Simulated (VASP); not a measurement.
# Na3LiCuPCO7 (P2_1/m) in VASP: electric field gradients with r2SCAN

Aim: the electric field gradients of Na3LiCuPCO7 with r2SCAN.

Program: VASP 6.6.1. These are calculated values, not measurements. Logs are shortened: lines on timing, memory, paths and dates and some standing lists are left out, and cuts for length are marked.

**1. The cell of the first run**

It takes space group P2_1/m (No. 11, monoclinic). Conventional cell: a = 5.159 Å, b = 6.436 Å, c = 9.879 Å, α = 90.00°, β = 90.44°, γ = 90.00°. Na (site symmetry m) has 13 O at 2.43 to 3.79 Å and 4 C at 2.88 to 3.25 Å and 1 P at 3.20 Å and 6 Na at 3.34 to 3.58 Å within 3.8 Å. Na (site symmetry 1) has 7 O at 2.29 to 2.91 Å and 1 Li at 2.85 Å and 5 Na at 3.00 to 3.58 Å and 2 Cu at 3.03 to 3.22 Å and 1 P at 3.21 Å and 3 C at 3.31 to 3.60 Å within 3.6 Å. Within 2.9 Å of Li (site symmetry -1) lie 6 O at 2.04 to 2.61 Å and 2 P at 2.57 Å and 2 Cu at 2.72 Å and 2 Na at 2.85 Å. Within 2.6 Å of Cu (site symmetry m) lie 5 O at 1.99 to 2.57 Å. P (site symmetry m) has 4 O at 1.54 to 1.58 Å within 2.1 Å. C (site symmetry m) has 3 O at 1.30 to 1.31 Å within 1.7 Å. O (site symmetry m) has 1 C at 1.31 Å within 1.8 Å. O (site symmetry m) has 1 C at 1.30 Å within 1.7 Å.

**2. Electric field gradients, r2SCAN**

File POSCAR:

```
Na3LiCuPCO7
1.0
    5.1592640000      0.0000000000      0.0000000000
    0.0000000000      6.4356930000      0.0000000000
   -0.0762550000      0.0000000000      9.8786580000
Na Li Cu P C O
6 2 2 2 2 14
Direct
    0.7712220000      0.7500000000      0.9112340000
    0.2434710000      0.0166660000      0.7599660000
    0.2434710000      0.4833340000      0.7599660000
    0.7565290000      0.5166660000      0.2400340000
    0.7565290000      0.9833340000      0.2400340000
    0.2287780000      0.2500000000      0.0887660000
    0.0000000000      0.0000000000      0.5000000000
    0.0000000000      0.5000000000      0.5000000000
    0.7199870000      0.2500000000      0.6653260000
    0.2800130000      0.7500000000      0.3346740000
    0.6563590000      0.7500000000      0.5921650000
    0.3436410000      0.2500000000      0.4078350000
    0.7320980000      0.2500000000      0.9536390000
    0.2679020000      0.7500000000      0.0463610000
    0.2664200000      0.7500000000      0.9137960000
    0.5104510000      0.2500000000      0.8891620000
    0.9505260000      0.2500000000      0.8891420000
    0.7707560000      0.9440130000      0.6694740000
    0.7707560000      0.5559870000      0.6694740000
    0.2217060000      0.2500000000      0.5531740000
    0.3578230000      0.7500000000      0.5924440000
    0.6421770000      0.2500000000      0.4075560000
    0.7782940000      0.7500000000      0.4468260000
    0.2292440000      0.0559870000      0.3305260000
    0.2292440000      0.4440130000      0.3305260000
    0.0494740000      0.7500000000      0.1108580000
    0.4895490000      0.7500000000      0.1108380000
    0.7335800000      0.2500000000      0.0862040000
```

File INCAR.step1:

```
PREC = Accurate
ENCUT = 720
ISMEAR = -1
SIGMA = 0.02
LREAL = Auto
LASPH = T
NELM = 120
NBANDS = 120
GGA = PE
ALGO = Normal
EDIFF = 1E-5
LWAVE = T
LCHARG = F
GGA_COMPAT = F
```

File INCAR.step2:

```
PREC = Accurate
ENCUT = 720
EDIFF = 1E-7
ISMEAR = -1
SIGMA = 0.02
LREAL = Auto
LASPH = T
NELM = 120
ALGO = Normal
ISIF = 2
LWAVE = F
LCHARG = F
METAGGA = R2SCAN
LMIXTAU = T
LEFG = T
NBANDS = 120
ISTART = 1
GGA_COMPAT = F
```

File KPOINTS:

```
Automatic mesh
0
Gamma
  4 3 2
```

Potentials or basis: VASP PAW PBE potentials, release 64 (Na_sv, Li_sv, Cu_sv_GW, P, C, O).

Command:

```
$ cat potpaw_PBE.64/Na_sv/POTCAR potpaw_PBE.64/Li_sv/POTCAR potpaw_PBE.64/Cu_sv_GW/POTCAR potpaw_PBE.64/P/POTCAR potpaw_PBE.64/C/POTCAR potpaw_PBE.64/O/POTCAR > POTCAR
$ cp INCAR.step1 INCAR
$ mpirun -np 1 vasp_std > vasp.out
$ cp INCAR.step2 INCAR
$ mpirun -np 1 vasp_std > vasp.out
```

OUTCAR:

```text
PREC = Accurate
   ENCUT = 720
   EDIFF = 1E-7
   ISMEAR = -1
   LREAL = Auto
   LASPH = T
   NELM = 120
   ISIF = 2
   METAGGA = R2SCAN
   ISTART = 1

 ion  position               nearest neighbor table
   1  0.771  0.750  0.911-
   2  0.243  0.017  0.760-
   3  0.243  0.483  0.760-
   4  0.757  0.517  0.240-
   5  0.757  0.983  0.240-
   6  0.229  0.250  0.089-
   7  0.000  0.000  0.500-  20 2.04  23 2.04  18 2.09  24 2.09  11 2.57  12 2.57
   8  0.000  0.500  0.500-  20 2.04  23 2.04  19 2.09  25 2.09  11 2.57  12 2.57
   9  0.720  0.250  0.665-  18 1.99  19 1.99
  10  0.280  0.750  0.335-  24 1.99  25 1.99
  11  0.656  0.750  0.592-  21 1.54  23 1.57  18 1.58  19 1.58   7 2.57   8 2.57
  12  0.344  0.250  0.408-  22 1.54  20 1.57  24 1.58  25 1.58   7 2.57   8 2.57
  13  0.732  0.250  0.954-  17 1.30  16 1.30  28 1.31
  14  0.268  0.750  0.046-  26 1.30  27 1.30  15 1.31
  15  0.266  0.750  0.914-  14 1.31
  16  0.510  0.250  0.889-  13 1.30
  17  0.951  0.250  0.889-  13 1.30
  18  0.771  0.944  0.669-  11 1.58   9 1.99   7 2.09
  19  0.771  0.556  0.669-  11 1.58   9 1.99   8 2.09
  20  0.222  0.250  0.553-  12 1.57   8 2.04   7 2.04
  21  0.358  0.750  0.592-  11 1.54
  22  0.642  0.250  0.408-  12 1.54
  23  0.778  0.750  0.447-  11 1.57   8 2.04   7 2.04
  24  0.229  0.056  0.331-  12 1.58  10 1.99   7 2.09
  25  0.229  0.444  0.331-  12 1.58  10 1.99   8 2.09
  26  0.049  0.750  0.111-  14 1.30
  27  0.490  0.750  0.111-  14 1.30
  28  0.734  0.250  0.086-  13 1.31

  LATTYP: Found a simple monoclinic cell.
 ALAT       =     5.1592640000
 B/A-ratio  =     1.2474052501
 C/A-ratio  =     1.9147987597
 COS(beta)  =    -0.0077189359

  Lattice vectors:

 A1 = (   5.1592640000,   0.0000000000,   0.0000000000)
 A2 = (   0.0000000000,   6.4356930000,   0.0000000000)
 A3 = (  -0.0762550000,   0.0000000000,   9.8786580000)

Analysis of symmetry for initial positions (statically):
=====================================================================
 Subroutine PRICEL returns:
 Original cell was already a primitive cell.

 Routine SETGRP: Setting up the symmetry group for a
 simple monoclinic supercell.

 Subroutine GETGRP returns: Found  4 space group operations
[... 1593 lines left out ...]

------------------------ aborting loop because EDIFF is reached ----------------------------------------

  FORCE on cell =-STRESS in cart. coord.  units (eV):
  Direction    XX          YY          ZZ          XY          YZ          ZX
  --------------------------------------------------------------------------------------
  -------------------------------------------------------------------------------------
  Total      -13.0131758     -9.8731053    -11.3979960      0.0000000      0.0000000     -0.2142000
  in kB      -63.5642401    -48.2262322    -55.6747228      0.0000000      0.0000000     -1.0462824
  external PRESSURE =     -55.8217317 kB  Pullay stress =       0.0000000 kB

 VOLUME and BASIS-vectors are now :
 -----------------------------------------------------------------------------
  energy-cutoff  :      720.00
  volume of cell :      328.01
      direct lattice vectors                 reciprocal lattice vectors
     5.159264000  0.000000000  0.000000000     0.193826096  0.000000000  0.001496176
     0.000000000  6.435693000  0.000000000     0.000000000  0.155383422  0.000000000
    -0.076255000  0.000000000  9.878658000     0.000000000  0.000000000  0.101228325

 POSITION                                       TOTAL-FORCE (eV/Angst)
 -----------------------------------------------------------------------------------
      3.90945      4.82677      9.00177        -0.059871     -0.000000      0.054613
      1.19818      0.10726      7.50744        -0.059193      0.013353      0.029648
      1.19818      3.11059      7.50744        -0.059193     -0.013353      0.029648
      3.88483      3.32510      2.37121         0.059193      0.013353     -0.029648
      3.88483      6.32844      2.37121         0.059193     -0.013353     -0.029648
      1.17356      1.60892      0.87689         0.059871      0.000000     -0.054613
[... 20 lines left out ...]
      2.51726      4.82677      1.09493        -0.575231      0.000000     -0.304240
      3.77816      1.60892      0.85158        -0.003883      0.000000     -0.433999
 -----------------------------------------------------------------------------------
    total drift:                                0.000000      0.000000     -0.000000

  FREE ENERGIE OF THE ION-ELECTRON SYSTEM (eV)
  ---------------------------------------------------
  free  energy   TOTEN  =      -223.7281155380 eV

  energy  without entropy=     -223.7281155380  energy(sigma->0) =     -223.72811554

 Electric field gradients (V/A^2)
---------------------------------------------------------------------
 ion       V_xx      V_yy      V_zz      V_xy      V_xz      V_yz
---------------------------------------------------------------------
   1      -8.743    19.028   -10.285    -0.000    -0.131    -0.000
   2       6.511    -1.684    -4.827     0.226    -0.383     0.212
   3       6.511    -1.684    -4.827    -0.226    -0.383    -0.212
   4       6.511    -1.684    -4.827    -0.226    -0.383    -0.212
   5       6.511    -1.684    -4.827     0.226    -0.383     0.212
   6      -8.743    19.028   -10.285     0.000    -0.131    -0.000
[... 20 lines left out ...]
  27      59.857    -6.429   -53.428    -0.000   104.655     0.000
  28    -113.333   -12.011   125.343    -0.000     0.712    -0.000
---------------------------------------------------------------------

 Electric field gradients after diagonalization (V/A^2)
 (convention: |V_zz| > |V_xx| > |V_yy|)
----------------------------------------------------------------------
 ion       V_xx      V_yy      V_zz     asymmetry (V_yy - V_xx)/ V_zz
----------------------------------------------------------------------
   1     -10.295    -8.732    19.028       0.082
   2      -4.855    -1.674     6.530       0.487
   3      -4.855    -1.674     6.530       0.487
   4      -4.855    -1.674     6.530       0.487
   5      -4.855    -1.674     6.530       0.487
   6     -10.295    -8.732    19.028       0.082
[... 20 lines left out ...]
  27    -115.785    -6.429   122.214       0.895
  28    -113.335   -12.011   125.345       0.808
----------------------------------------------------------------------

           NMR quadrupolar parameters

 Cq : quadrupolar parameter    Cq=e*Q*V_zz/h
 eta: asymmetry parameters     (V_yy - V_xx)/ V_zz
 Q  : nuclear electric quadrupole moment in mb (millibarn)
----------------------------------------------------------------------
 ion       Cq(MHz)       eta       Q (mb)
----------------------------------------------------------------------
   1       0.046       0.082       1.000
   2       0.016       0.487       1.000
   3       0.016       0.487       1.000
   4       0.016       0.487       1.000
   5       0.016       0.487       1.000
   6       0.046       0.082       1.000
[... 20 lines left out ...]
  27       0.296       0.895       1.000
  28       0.303       0.808       1.000
----------------------------------------------------------------------
```

OUTCAR.step1:

```text
PREC = Accurate
   ENCUT = 720
   ISMEAR = -1
   LREAL = Auto
   LASPH = T
   NELM = 120
[... 1673 lines left out ...]
      3.88483      6.32844      2.37121         0.059838     -0.006150     -0.000889
      1.17356      1.60892      0.87689         0.067599     -0.000000     -0.015901
[... 20 lines left out ...]
      2.51726      4.82677      1.09493        -0.236668     -0.000000     -0.165891
      3.77816      1.60892      0.85158        -0.008475     -0.000000     -0.077922
 -----------------------------------------------------------------------------------
    total drift:                                0.000000      0.000000     -0.000000

  FREE ENERGIE OF THE ION-ELECTRON SYSTEM (eV)
  ---------------------------------------------------
  free  energy   TOTEN  =      -167.7986675607 eV

  energy  without entropy=     -167.7986675607  energy(sigma->0) =     -167.79866756
```

Wall time 1.7 h (1 thread of Intel Xeon Platinum 8259CL at 2.50GHz (Skylake/Cascade Lake), shared host); peak memory 0.95 GiB.

Results:

| Item | Value |
| --- | --- |
| Free energy | -223.7281 eV |
| Largest force | 0.759 eV/Å |
| Band gap on the k mesh | 1.96 eV (least direct gap 2.18 eV) |
| Largest electric field gradient by atom | Na +19.0, +6.5 (equal values listed once); Li -0.8; Cu +73.5; P -23.8; C +39.2; O +125.3, +122.2, -122.6, +93.8, +89.1, +86.8 (equal values listed once) V/Å² |

Forces in eV/Å, atoms in the order of the input:
```
Na  -0.060  0.000  0.055
Na  -0.059  0.013  0.030
Na  -0.059 -0.013  0.030
Na   0.059  0.013 -0.030
Na   0.059 -0.013 -0.030
Na   0.060  0.000 -0.055
Li   0.000  0.000  0.000
Li   0.000  0.000  0.000
Cu   0.004  0.000  0.184
Cu  -0.004  0.000 -0.184
P   -0.116  0.000  0.007
P    0.116  0.000 -0.007
C   -0.092  0.000 -0.084
C    0.092  0.000  0.084
O    0.004  0.000  0.434
O    0.575  0.000  0.304
O   -0.385  0.000  0.335
O   -0.228 -0.334 -0.372
O   -0.228  0.334 -0.372
O    0.312  0.000 -0.687
O    0.751  0.000  0.111
O   -0.751  0.000 -0.111
O   -0.312  0.000  0.687
O    0.228  0.334  0.372
O    0.228 -0.334  0.372
O    0.385  0.000 -0.335
O   -0.575  0.000 -0.304
O   -0.004  0.000 -0.434
```

Electric field gradients, principal values (V/Å²):
| atom | least | middle | greatest (by size) |
| --- | --- | --- | --- |
| 1 Na | -8.732 | -10.295 | 19.028 |
| 2 Na | -1.674 | -4.855 | 6.530 |
| 3 Na | -1.674 | -4.855 | 6.530 |
| 4 Na | -1.674 | -4.855 | 6.530 |
| 5 Na | -1.674 | -4.855 | 6.530 |
| 6 Na | -8.732 | -10.295 | 19.028 |
| 7 Li | 0.118 | 0.676 | -0.794 |
| 8 Li | 0.118 | 0.676 | -0.794 |
| 9 Cu | -22.033 | -51.418 | 73.451 |
| 10 Cu | -22.033 | -51.418 | 73.451 |
| 11 P | 10.829 | 12.922 | -23.751 |
| 12 P | 10.829 | 12.922 | -23.751 |
| 13 C | -18.709 | -20.464 | 39.173 |
| 14 C | -18.709 | -20.464 | 39.173 |
| 15 O | -12.011 | -113.335 | 125.345 |
| 16 O | -6.429 | -115.785 | 122.214 |
| 17 O | 1.098 | 121.478 | -122.576 |
| 18 O | -39.579 | -54.191 | 93.770 |
| 19 O | -39.579 | -54.191 | 93.770 |
| 20 O | -42.104 | -46.974 | 89.078 |
| 21 O | -37.606 | -49.201 | 86.807 |
| 22 O | -37.606 | -49.201 | 86.807 |
| 23 O | -42.104 | -46.974 | 89.078 |
| 24 O | -39.579 | -54.191 | 93.770 |
| 25 O | -39.579 | -54.191 | 93.770 |
| 26 O | 1.098 | 121.478 | -122.576 |
| 27 O | -6.429 | -115.785 | 122.214 |
| 28 O | -12.011 | -113.335 | 125.345 |

Caveat: the cutoff is under 1.25 times the usual one of these potentials, so pressure, stress and relaxed cells hold a basis-set (Pulay) error; without QUAD_EFG the Cq values of the log hold for a quadrupole moment of 1 mb, not for the nuclei; the PAW data sets were made with another functional, which shifts forces and pressure a little. A k mesh can miss the band edges.

A second look at the settings:

There is a fault in the input of the VASP run above. ENCUT = 720 eV leaves little margin over the default cutoff (ENMAX) of the Na_sv potential. An incomplete basis shows most in the stress, where it acts as a false pressure (Pulay stress), and so also in a relaxed cell. The usual choice for stresses is about 1.3 times the largest ENMAX.

So the calculation was run again with this line in the INCAR, all else as before:

```
ENCUT = 840
```

|  | first run | second run |
| --- | --- | --- |
| pressure (GPa) | -5.58 | -4.84 |
| gap on the k mesh (eV) | 1.96 | 1.96 |
| largest force on an atom (eV/Å) | 0.759 | 0.762 |

With the change the pressure rises by 0.74 GPa. As far as this setting goes, the second run's values are the better ones. The other settings and the input cell are as before, and weren't tested.

Both runs used VASP 6.6.1, the later one in a build with local bug fixes that don't change this comparison. The second took 80 min on one core of an Intel Xeon 6975P-C, on a shared host.
